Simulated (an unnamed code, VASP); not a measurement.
# K2PdC2: VASP beside the unnamed code, part 2 of 2

Aim: how closely do two programs agree when they are given the same cell, functional and k mesh? The cell is taken from a series of runs on this material, whose earlier steps may have relaxed, scaled, displaced or heated it; both programs get it as it stands.

VASP 6.6.1 and the unnamed code.

So far: The starting structure; VASP: G0W0 gap, PBEsol.

### Step 3. The unnamed code: G0W0 gap, PBEsol

Level of this step: the unnamed code beside VASP: G0W0 on Kohn-Sham DFT, plane waves, PBEsol (unnamed code).

The unnamed code runs on its default PAW (the set named soft_2) files.

The same cell, functional and mesh now go to the unnamed code, which takes its cutoff from its data sets.

Contents of input.yaml:

```yaml
crystal:
  lattice:
    - [5.1181840614, 0.0, 0.0]
    - [-2.5590920307, 4.4324774185, 0.0]
    - [0.0, 0.0, 5.25813718]
  atoms:
    - { symbol: K, position: [0.6666666667, 0.3333333333, 0.72019821] }
    - { symbol: K, position: [0.3333333333, 0.6666666667, 0.27980179] }
    - { symbol: Pd, position: [0.0, 0.0, 0.0] }
    - { symbol: C, position: [0.0, 0.0, 0.62019678] }
    - { symbol: C, position: [0.0, 0.0, 0.37980322] }
kpoints:
  mp_grid: { grid: [3, 3, 2] }
hamiltonian:
  xc: pbesol
scf:
  occupations: { method: fixed }
gw:
  n_empty_bands: 79
  ecut_chi: 114.29
  qp_bands: [v2, c2]
  qp_kpoints: [[0.0, 0.0, 0.5], [0.3333333333333, 0.0, 0.5], [0.0, 0.0, 0.0]]
  screening: { model: contour_deformation }
```

On the command line:

```
> dft run input.yaml --threads 4 --pin off --max-ram 7372MiB --backend cpu --events-out ev --progress --plain --runs-dir out
```

Some long numbers in the logs are rounded to 6 decimals here.

Output:

```text
Engine: dft, x86_64-unknown-linux-gnu
Pseudopotentials: kind: paw
Pseudopotential: K, paw, valence charge 9, recommended cutoff 420 eV (normal), K.paw
Pseudopotential: Pd, paw, valence charge 18, recommended cutoff 420 eV (normal), Pd.paw
Pseudopotential: C, paw, valence charge 4, recommended cutoff 420 eV (normal), C.paw
Functional definition: PBEsol
  exchange = pbesol_x
  correlation = pbesol_c
Crystal: 5 atoms, lattice volume = 119.287 Å³
Basis set: ecut = 420 eV, 2375 PW (Γ)
Bands: 27, of which v1, the nominal top of the filled ones, is band 22 counted from 1 (21 counted from 0)
Symmetry: 12 space group operations
Space group: P-3m1 (ITA 164), of the structure as read, at distance tolerance 4.9e-5 Å
k-points: 6 of 18
Non-local potential: K, projectors of the file, l = 0: 3, l = 1: 2, l = 2: 2
Non-local potential: Pd, projectors of the file, l = 0: 2, l = 1: 2, l = 2: 2, l = 3: 1
Non-local potential: C, projectors of the file, l = 0: 2, l = 1: 2, l = 2: 1
PAW form: soft (Blöchl's): semilocal exchange-correlation on the pseudo side does not see the compensation charge
PAW frozen core: K, regenerated for the run's functional, and the local potential with it (the file was generated under x = pbe(κ = 0.804, μ = 0.219515), c = pbe(β = 0.066725))
PAW frozen core: Pd, regenerated for the run's functional, and the local potential with it (the file was generated under x = pbe(κ = 0.804, μ = 0.219515), c = pbe(β = 0.066725))
PAW frozen core: C, regenerated for the run's functional, and the local potential with it (the file was generated under x = pbe(κ = 0.804, μ = 0.219515), c = pbe(β = 0.066725))
PAW one-centre angular grid: K, 110 points (default); XC on 64 Gauss nodes
PAW one-centre angular grid: Pd, 590 points (default); XC on 64 Gauss nodes
PAW one-centre angular grid: C, 110 points (default); XC on 64 Gauss nodes
Initial density: superposition of atomic densities (neutral atoms: chi_scale 0, normalization atom), corrected by the library's trained network
Initial wavefunctions: pseudopotential atomic-orbital guess
Functional: x = pbesol(κ = 0.804, μ = 0.123457), c = pbesol(β = 0.046)
SCF iter   1: F=—  HF=-10431.540759 eV  |F-HF|=—  |Δ(HF+E_count)|=         —  Δρ=4.45e-3  dr2=2.81e-2  ethr=1.77e-3  ⟨swp⟩=5.0  Hψ=611  notcnv=0  defer=18
preconditioner: auto → Resta (q_TF=auto, 2.310 Å⁻¹)  ε∞=3.9  [insulator: Δε(μ)=1.584 eV  Ē_g=11.239 eV  n_scr=20 (ndim 8)  ℏωp=19.2 eV  f_vac=0.154  ε∞_Penn≈3.9]
SCF iter   2: F=—  HF=-10431.534874 eV  |F-HF|=—  |Δ(HF+E_count)|=   5.88e-3  Δρ=1.69e-3  dr2=3.29e-3  ethr=6.39e-5  ⟨swp⟩=2.2  Hψ=281  notcnv=0  defer=18
SCF iter   3: F=—  HF=-10431.534757 eV  |F-HF|=—  |Δ(HF+E_count)|=   1.17e-4  Δρ=8.46e-4  dr2=8.90e-4  ethr=7.48e-6  ⟨swp⟩=2.0  Hψ=216  notcnv=0  defer=18
SCF iter   4: F=—  HF=-10431.534704 eV  |F-HF|=—  |Δ(HF+E_count)|=   5.28e-5  Δρ=3.40e-4  dr2=1.82e-4  ethr=2.02e-6  ⟨swp⟩=2.0  Hψ=213  notcnv=0  defer=18
SCF iter   5: F=—  HF=-10431.534736 eV  |F-HF|=—  |Δ(HF+E_count)|=   3.20e-5  Δρ=8.71e-5  dr2=1.71e-5  ethr=4.15e-7  ⟨swp⟩=2.0  Hψ=176  notcnv=0  defer=9
SCF iter   6: F=—  HF=-10431.534746 eV  |F-HF|=—  |Δ(HF+E_count)|=   1.00e-5  Δρ=1.68e-5  dr2=5.88e-7  ethr=3.88e-8  ⟨swp⟩=2.0  Hψ=206  notcnv=0  defer=6
SCF iter   7: F=-10431.534747 eV  HF=-10431.534747 eV  |F-HF|=5.28e-8  |Δ(HF+E_count)|=   8.93e-7  Δρ=4.08e-6  dr2=3.09e-8  ethr=2.27e-10  ⟨swp⟩=9.2  Hψ=691  notcnv=0
SCF 1 converged in 7 iterations: F = -10431.534747 eV  dr2 = 3.09e-8
  greatest PAW one-centre occupation: 0.999 electrons in one spin orbital (limit 2), on the Pd atom at site 2 (counted from 0), in its partial waves of l = 0
NSCF: frozen V_eff on 6 k-points
G₀W₀ screening: q 1/6
[... further progress lines ...]
NSCF: frozen V_eff on 1 k-points
NSCF: frozen V_eff on 1 k-points
SCF converged after 7 iterations
Free energy (F): -10431.534747 eV
Harris-Foulkes:  -10431.534747 eV  (|F-HF|=5.28e-8)
Internal energy: -10431.534747 eV  (E = F + TS)
E sigma→0 (E₀):  -10431.534747 eV
Fermi energy:    5.005436 eV
--- Per-component energies (eV) ---
  E_band       = -586.032881
  E_kinetic    = 1197.416140
  E_local      = -4913.511460  (includes V_loc(G=0)·N_el)
  E_nonlocal   = 301.574997
  E_hartree    = 1942.872579
  E_xc         = -528.153615
  E_vxc        = -654.530050  (∫ρ·V_xc dr)
  E_paw        = -5399.217211  (= ΣΔE_a)
  E_vpaw       = -402.735338  (= ΣTr[D̂ρ^β])
  E_aug_tail   = 0.000190  (compensation charges beyond the density's cutoff)
  E_ewald      = -3033.076862
  E_core_change = 0.560495  (= ΣΔE_core)
  E_smearing   = -0.000000  (= −TS)
  E_closure    = -0.000000  (closes the sum)
  Σ components = -10431.534747   (vs F -10431.534747, Δ=0.00e0)
--- Band table (eV; the first three rows and the last of 6) ---
  k-point 0: bands = [... 18 lower, 3.1057, 3.4375, 3.8649, 3.8649, 9.0432, 9.3525, 10.2113, 10.2113, ... 1 higher]
  k-point 1: bands = [... 18 lower, 3.8562, 3.8562, 5.0054, 5.0054, 7.5775, 7.5775, 8.6081, 9.5166, ... 1 higher]
  k-point 2: bands = [... 18 lower, 3.1362, 3.7937, 3.9326, 4.2170, 7.7387, 8.6716, 9.7275, 10.5435, ... 1 higher]
  k-point 5: bands = [... 18 lower, 3.8890, 4.2700, 4.9435, 4.9435, 6.8474, 6.8474, 9.8022, 9.8022, ... 1 higher]
--- G₀W₀: contour deformation, 6 samples at zero and on the imaginary axis and 1 off it, 18 q-points, 79 empty bands' worth ---
  eigenvalues of the whole cell's RPA ε∞ on this k-mesh (on a slab, of 1 + 4πα/V) = 3.2054, 3.2054, 20.7775; static W/v taken at q = 0 is 0.054104
  bands read: the sum over 101 bands ends inside a degenerate multiplet in 3 slots, whose members it reads at an even weight; the widest, k=0: bands 101 to 102 (counted from 1) at 1/2 each
    ik  band        ε_KS         Σx   Σc(E_QP)       V_xc       Z   E_QP_lin       E_QP  E_QP is
     0    21      3.8649   -30.6925     5.6508   -25.0768  0.6374     3.9000     3.9001  root
     0    22      3.8649   -30.6925     5.6508   -25.0768  0.6374     3.9000     3.9001  root
     0    23      9.0432    -8.5363    -3.4202   -12.5038  0.7130     9.6015     9.5905  root
     0    24      9.3525    -3.2970    -3.8876    -7.7187  0.7313     9.9065     9.8865  root
     1    21      5.0054   -27.0573     4.1413   -23.0419  0.6720     5.1306     5.1314  root
     1    22      5.0054   -27.0573     4.1413   -23.0419  0.6720     5.1306     5.1314  root
     1    23      7.5775    -6.6871    -3.6355   -11.2234  0.7141     8.5325     8.4783  root
     1    24      7.5775    -6.6871    -3.6355   -11.2234  0.7141     8.5325     8.4783  root
     3    21      4.9632   -27.1842     4.1871   -23.1153  0.6715     5.0807     5.0814  root
     3    22      4.9844   -26.8843     4.1206   -22.8831  0.6721     5.1030     5.1037  root
     3    23      6.6115    -6.8363    -3.0775   -10.5155  0.7301     7.2314     7.2131  root
     3    24      7.7222    -6.9212    -3.6155   -11.3818  0.7075     8.6109     8.5674  root
```

The job ended after 3.9 s (4 threads of Intel Xeon Platinum 8223CL at 3.00GHz (Skylake/Cascade Lake), shared host; peak memory 0.44 GiB).

### Step 4. Comparison

Known differences besides the potentials themselves: fixed occupations in the unnamed code, narrow Gaussian smearing in VASP; the cutoff is 420 eV in the unnamed code and 440 eV in VASP; the unnamed code makes its cores anew for this functional, VASP keeps those of its PBE data sets; the unnamed code integrates over frequency by contour deformation, VASP on a grid of NOMEGA points; the unnamed code's G0W0 levels solve the quasiparticle equation, VASP's are linearised. Total energies have different zeros and are not compared.

Both answers:

```csv
quantity,unnamed code,VASP,difference
G0W0 gap on the mesh (eV),2.08,2.63,-0.55
Kohn-Sham gap under it (eV),1.61,1.60,0.00
```

VASP's log warns that its frequency grid doesn't suit quasiparticle energies on this mesh.

### Step 5. Summary of results

| Property | Result |
| --- | --- |
| difference in G0W0 gap on the mesh (G0W0 gap, PBEsol) | -0.55 eV |

**Reading.** The difference in G0W0 gap on the mesh is -0.55 eV (G0W0 gap, PBEsol). What causes the difference of the G0W0 gap, PBEsol pair stays open here. How closely two codes agree says nothing of how well the functional describes the real material.

### A fault in the set-up: too few frequencies

The main run discussed here is from an earlier part, so its input isn't shown above.

Before these numbers are used, one warning in the log of VASP's G0W0 run needs an answer:

```text
 -----------------------------------------------------------------------------
|                                                                             |
|           W    W    AA    RRRRR   N    N  II  N    N   GGGG   !!!           |
|           W    W   A  A   R    R  NN   N  II  NN   N  G    G  !!!           |
|           W    W  A    A  R    R  N N  N  II  N N  N  G       !!!           |
|           W WW W  AAAAAA  RRRRR   N  N N  II  N  N N  G  GGG   !            |
|           WW  WW  A    A  R   R   N   NN  II  N   NN  G    G                |
|           W    W  A    A  R    R  N    N  II  N    N   GGGG   !!!           |
|                                                                             |
|     Automatic setting of frequency mesh for GW failed. Frequency mesh       |
|     properly not suitable for determining QP energies. Consider             |
|     increasing number of kpoints.                                           |
|                                                                             |
 -----------------------------------------------------------------------------
```

The input set NOMEGA = 64 and nothing else about the grid, which reaches 270 eV with a spacing of 0.82 eV near 10 eV. Its first step, 0.91 eV, is too large beside a starting gap of 1.60 eV. The warning suggests more k points, but the grid itself can be refined on the same mesh. Unless CSHIFT is set, fewer frequencies also mean a wider broadening of the response, and a wide broadening shifts the quasiparticle levels.

The cure is more frequencies, with the end of the grid's dense part (OMEGAMAX) set by hand. CSHIFT is fixed as well, or the broadening would change with every grid. After a fresh ground state and empty bands, the GW step runs with these changes:

```diff
-NBANDS = 101
+NBANDS = 102
-NOMEGA = 64
+NOMEGA = 384
+MAXMEM = 1400
+OMEGAMAX = 30
+CSHIFT = 0.2
```

MAXMEM only caps each rank's memory. NBANDS is rounded up to a multiple of the ranks. Started by `mpirun -np 6 vasp_std`, it gives these band edges in OUTCAR:

```text
 k-point   4 :       0.0000    0.0000    0.5000
  band No.  KS-energies  QP-energies   sigma(KS)   V_xc(KS)     V^pw_x(r,r')   Z            occupation Imag(sigma)
    ...
     22       2.3327       2.4446     -19.7206     -19.8789     -23.8899       0.7074       2.0000       0.0646
    ...
 k-point   5 :       0.3333    0.0000    0.5000
  band No.  KS-energies  QP-energies   sigma(KS)   V_xc(KS)     V^pw_x(r,r')   Z            occupation Imag(sigma)
    ...
     23       3.9376       4.6002      -8.8666      -9.7307      -6.0506       0.7667       0.0000      -0.0385
```

The series that tests it:

| run | NOMEGA | OMEGAMAX (eV) | CSHIFT (eV) | spacing near 10 eV (eV) | grid warning | gap (eV) |
| --- | --- | --- | --- | --- | --- | --- |
| first run | 64 | default | default | 0.82 | yes | 2.627 |
| the same again | 64 | default | default | 0.82 | yes | 2.630 |
| test | 192 | 30 | 0.4 | 0.30 | no | 2.209 |
| test | 192 | 30 | 0.2 | 0.30 | no | 2.151 |
| rerun | 384 | 30 | 0.2 | 0.15 | no | 2.156 |
| test | 384 | 30 | 0.1 | 0.15 | no | 2.138 |

Doubling the grid from 192 to 384 points moves the gap by 5 meV, and the warning is gone. Halving the broadening from 0.4 to 0.2 eV moves it by 58 meV, and halving it again by 17 meV. That leaves about 0.04 eV of doubt from the frequency integration. Differences are taken before rounding. The first run was on 1 × NVIDIA H100 80GB HBM3 (shared with other runs) with 1 MPI rank × 3 threads of AMD EPYC 7R13 (Zen 3), shared host. The new runs used another build of VASP 6.6.1, on 6 MPI ranks of AMD EPYC (Zen 4) in a virtual machine, shared host.

The quasiparticle gap on this mesh is 2.16 eV, not 2.63 eV: the first grid put it 0.47 eV (22 %) too high. The GW correction to the starting gap is +0.55 eV in place of +1.02 eV. Anything else that rests on VASP's first quasiparticle levels still carries the first grid's error. Convergence in the bands, the response cutoff and the k mesh is a separate matter, which this test doesn't settle.

Beside the unnamed code, whose run is unchanged:

| quantity (eV) | unnamed code | VASP, first | VASP, rerun | difference, first | difference, rerun |
| --- | --- | --- | --- | --- | --- |
| G0W0 gap | 2.08 | 2.63 | 2.16 | -0.55 | -0.07 |

The two programs' G0W0 gaps were 0.55 eV apart, and now are 0.07 eV apart. Most of the first difference came from VASP's frequency grid.

[Lines on the potential files, build, host, timing and source positions are cut from VASP's logs without a mark.]

[Logs are printed without paths, hosts, clocks, repeated set-up lines and the standing remarks that a program may print on its own settings, such as how far it seeks lower states.]

[Hosts, paths, dates, database ids (printed as entryN), source tags and the programs' standing remarks are cut or masked in the printed files.]

[VASP runs that did not converge can be left out without a line of their own.]
